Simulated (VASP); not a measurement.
# B (P-3m1) in VASP: further runs, part 2 of 2

VASP 6.6.1.

## (3) Relaxation of cell and atoms, PBE

This run uses another cell than the first one, of 6.49 Å³/atom.

INCAR

```
SYSTEM = B
ALGO = Normal
EDIFF = 1E-6
EDIFFG = -0.01
ENCUT = 600
GGA = PE
IBRION = 2
ISIF = 3
ISMEAR = 0
LASPH = .True.
LCHARG = .False.
LREAL = .False.
LWAVE = .False.
NELM = 100
NSW = 100
PREC = Accurate
SIGMA = 0.1
```

KPOINTS

```
k-points
0
Gamma
  18 18 4
  0 0 0
```

POSCAR

```
B
1.0
    2.3913089555      0.0000000000      0.0000000000
   -1.1956544777      2.0709343037      0.0000000000
    0.0000000000      0.0000000000      9.1757938632
B
7
Direct
    0.0000000000      0.0000000000      0.0000000000
    0.3333333333      0.6666666667      0.1464810808
    0.0000000000      0.0000000000      0.2870894533
    0.6666666667      0.3333333333      0.4318892185
    0.3333333333      0.6666666667      0.5681107815
    0.0000000000      0.0000000000      0.7129105467
    0.6666666667      0.3333333333      0.8535189192
```

Potentials or basis: VASP PAW PBE potentials, release 64 (B).

On the command line:

```console
cat potpaw_PBE.64/B/POTCAR > POTCAR
mpirun -np 1 vasp_std > vasp.out
```

OUTCAR:

```text
SYSTEM = B
   EDIFF = 1E-6
   EDIFFG = -0.01
   ENCUT = 600
   GGA = PE
   IBRION = 2
   ISIF = 3
   ISMEAR = 0
   LASPH = .True.
   LREAL = .False.
   NELM = 100
   NSW = 100
   PREC = Accurate

 ion  position               nearest neighbor table
   1  0.000  0.000  0.000-   2 1.93   7 1.93   2 1.93   7 1.93   7 1.93   2 1.93
   2  0.333  0.667  0.146-   3 1.89   3 1.89   3 1.89   1 1.93   1 1.93   1 1.93
   3  0.000  0.000  0.287-   2 1.89   2 1.89   2 1.89   4 1.92   4 1.92   4 1.92
   4  0.667  0.333  0.432-   5 1.86   5 1.86   5 1.86   3 1.92   3 1.92   3 1.92
   5  0.333  0.667  0.568-   4 1.86   4 1.86   4 1.86   6 1.92   6 1.92   6 1.92
   6  0.000  0.000  0.713-   7 1.89   7 1.89   7 1.89   5 1.92   5 1.92   5 1.92
   7  0.667  0.333  0.854-   6 1.89   6 1.89   6 1.89   1 1.93   1 1.93   1 1.93

  LATTYP: Found a hexagonal cell.
 ALAT       =     2.3913089555
 C/A-ratio  =     3.8371427674

  Lattice vectors:

[... 502 lines left out ...]
      8      14.6835      0.00000
      9      14.6835      0.00000
     10      14.9514      0.00000
     11      14.9514      0.00000
     12      15.7735      0.00000
     13      16.0665      0.00000
     14      16.0665      0.00000
[... 377 lines left out ...]
      1      -2.7783      2.00000
      2      -1.5571      2.00000
      3      -1.4848      2.00000
      4       0.2986      2.00000
      5       1.1522      2.00000
      6       1.3568      2.00000
      7       2.3257      2.00000
      8       3.4136      2.00000
      9       5.7948      2.00000
     10       6.4498      2.00000
     11       7.4945      2.00000
     12       8.4888      1.97397
     13       8.9868      0.00000
     14       9.8470      0.00000

 [... further k-points ...]

------------------------ aborting loop because EDIFF is reached ----------------------------------------

  FORCE on cell =-STRESS in cart. coord.  units (eV):
  Direction    XX          YY          ZZ          XY          YZ          ZX
  --------------------------------------------------------------------------------------
  -------------------------------------------------------------------------------------
  Total       -0.0061338     -0.0061338     -0.0099855     -0.0000000      0.0000000     -0.0000000
  in kB       -0.2176072     -0.2176072     -0.3542511     -0.0000000      0.0000000     -0.0000000
  external PRESSURE =      -0.2631552 kB  Pullay stress =       0.0000000 kB
[... 22 lines left out ...]
  FREE ENERGIE OF THE ION-ELECTRON SYSTEM (eV)
  ---------------------------------------------------
  free  energy   TOTEN  =       -38.5421476076 eV

  energy  without entropy=      -38.5341210388  energy(sigma->0) =      -38.53813432

 reached required accuracy - stopping structural energy minimisation
```

OSZICAR:

```text
N       E                     dE             d eps       ncg     rms          rms(c)
DAV:   1     0.515622502716E+02    0.51562E+02   -0.10936E+04  3864   0.153E+03
DAV:   2    -0.342057593457E+02   -0.85768E+02   -0.83184E+02  5206   0.242E+02
[... 50 lines left out ...]
   7 F= -.38542112E+02 E0= -.38538084E+02  d E =-.203699E-03
       N       E                     dE             d eps       ncg     rms          rms(c)
DAV:   1    -0.385421564929E+02   -0.43858E-04   -0.25531E-03  4128   0.426E-01    0.127E-02
DAV:   2    -0.385421523099E+02    0.41830E-05   -0.24729E-04  5460   0.123E-01    0.717E-03
DAV:   3    -0.385421475802E+02    0.47297E-05   -0.46205E-05  5306   0.484E-02    0.340E-03
DAV:   4    -0.385421476076E+02   -0.27429E-07   -0.24282E-06  3168   0.146E-02
   8 F= -.38542148E+02 E0= -.38538134E+02  d E =-.352004E-04
```

CONTCAR:

```text
B
   1.00000000000000
     2.3709249464695481   -0.0000000000004898   -0.0000000000000000
    -1.1854624731856247    2.0532812340504369   -0.0000000000000000
     0.0000000000000000   -0.0000000000000000    9.2768893516265685
  B
     7
Direct
     0.0000000000000000    1.0000000000000000    0.0000000000000000
     0.3333333332999970    0.6666666667000030    0.1459480439939694
     0.0000000000000000    0.0000000000000000    0.2874885988518966
     0.6666666667000030    0.3333333332999970    0.4310722771556103
     0.3333333332999970    0.6666666667000030    0.5689277228443896
     0.0000000000000000    1.0000000000000000    0.7125114011481034
     0.6666666667000030    0.3333333332999970    0.8540519560060306

  0.00000000E+00  0.00000000E+00  0.00000000E+00
  0.00000000E+00  0.00000000E+00  0.00000000E+00
  0.00000000E+00  0.00000000E+00  0.00000000E+00
  0.00000000E+00  0.00000000E+00  0.00000000E+00
  0.00000000E+00  0.00000000E+00  0.00000000E+00
  0.00000000E+00  0.00000000E+00  0.00000000E+00
  0.00000000E+00  0.00000000E+00  0.00000000E+00
```

It took 4.8 min on 1 thread of Intel Xeon Platinum 8488C (Sapphire Rapids), shared host; peak memory 0.23 GiB.

What came out:

```yaml
Free_energy: -38.5421 eV
Relaxed_volume: 6.45 Å³/atom
Relaxed_cell: a = 2.371 Å, b = 2.371 Å, c = 9.277 Å, α = 90.00°, β = 90.00°, γ = 120.00°
Space_group_after_relaxing_to_0.1_Å: P-3m1 (No. 164)
Energy_gained_by_relaxing: 1.0 meV/atom
Ionic_steps: 8
Pressure_after_relaxing: 0.0 GPa
Largest_force_after_relaxing: 0.007 eV/Å
```

Forces in eV/Å, atoms in the order of the input:
```
B    0.000  0.000  0.000
B    0.000  0.000  0.007
B    0.000  0.000  0.005
B    0.000  0.000  0.003
B    0.000  0.000 -0.003
B    0.000  0.000 -0.005
B    0.000  0.000 -0.007
```

Step by step:
```csv
step,energy change (eV),largest force (eV/Å),pressure (GPa),volume (Å³)
1,0.0000,0.0548,-0.07,45.44
2,-0.0038,0.0323,-0.44,45.42
3,-0.0057,0.0595,-0.88,45.40
4,-0.0068,0.0324,0.40,45.10
5,-0.0068,0.0353,0.27,45.13
6,-0.0070,0.0143,0.03,45.16
7,-0.0070,0.0183,-0.01,45.16
8,-0.0070,0.0069,-0.03,45.16
```

Final structure:
```
B
1.0
     2.37092    0.00000    0.00000
    -1.18546    2.05328    0.00000
     0.00000    0.00000    9.27689
B
7
Direct
  0.00000 0.00000 0.00000
  0.33333 0.66667 0.14595
  0.00000 0.00000 0.28749
  0.66667 0.33333 0.43107
  0.33333 0.66667 0.56893
  0.00000 0.00000 0.71251
  0.66667 0.33333 0.85405
```

Levels at points of the mesh, in eV from the Fermi level:
| k point | band 7 | band 8 | band 9 | band 10 | band 11 | band 12 | band 13 | band 14 |
| --- | --- | --- | --- | --- | --- | --- | --- | --- |
| (0.00, 0.00, 0.00) | -5.57 | 6.04 | 6.04 | 6.31 | 6.31 | 7.13 | 7.42 | 7.42 |
| (0.50, 0.00, 0.00) | -6.30 | -5.03 | -3.68 | -2.96 | 0.59 | 1.13 | 2.15 | 2.17 |
| (0.00, 0.00, 0.50) | -3.72 | 4.97 | 5.97 | 5.97 | 6.68 | 6.68 | 6.77 | 6.77 |
| (0.50, 0.00, 0.50) | -6.94 | -5.77 | -2.74 | -2.19 | -0.31 | 0.93 | 1.04 | 1.42 |

Caveat: the highest band isn't always empty, so the run may have too few bands.

Refining the calculation:

The output of one of the VASP runs behind these results (B, PBE, 18×18×4 mesh) holds a warning:

```
Your highest band is occupied at some k-points! Unless you are
performing a calculation for an insulator or semiconductor, without
unoccupied bands, you have included TOO FEW BANDS!! Please increase
the parameter NBANDS in file INCAR to ensure that the highest band
is unoccupied at all k-points. It is always recommended to include
a few unoccupied bands to accelerate the convergence of
molecular-dynamics runs (even for insulators or semiconductors),
since the presence of unoccupied bands improves wavefunction
prediction and helps to suppress 'band-crossings'.
```

With 14 bands the highest one wasn't always empty. A run without an empty band can't tell whether further states should be occupied, and if they should, its results are off.

So the calculation was run again with this line in the INCAR, and nothing else changed:

```
NBANDS = 20
```

The warning no longer appears.

|  | first run | second run |
| --- | --- | --- |
| energy per atom, σ → 0 (eV) | -5.5054 | -5.5056 |
| relaxed volume per atom (Å³) | 6.45 | 6.45 |
| relaxed length of the first cell vector (Å) | 2.371 | 2.371 |
| relaxed length of the third cell vector (Å) | 9.277 | 9.279 |

Here the values hardly move, which could only be known by checking.

Both runs used VASP 6.6.1, the later one in a build with local bug fixes. The second took 231 s on one core of an Intel Xeon 6975P-C, on a shared host.
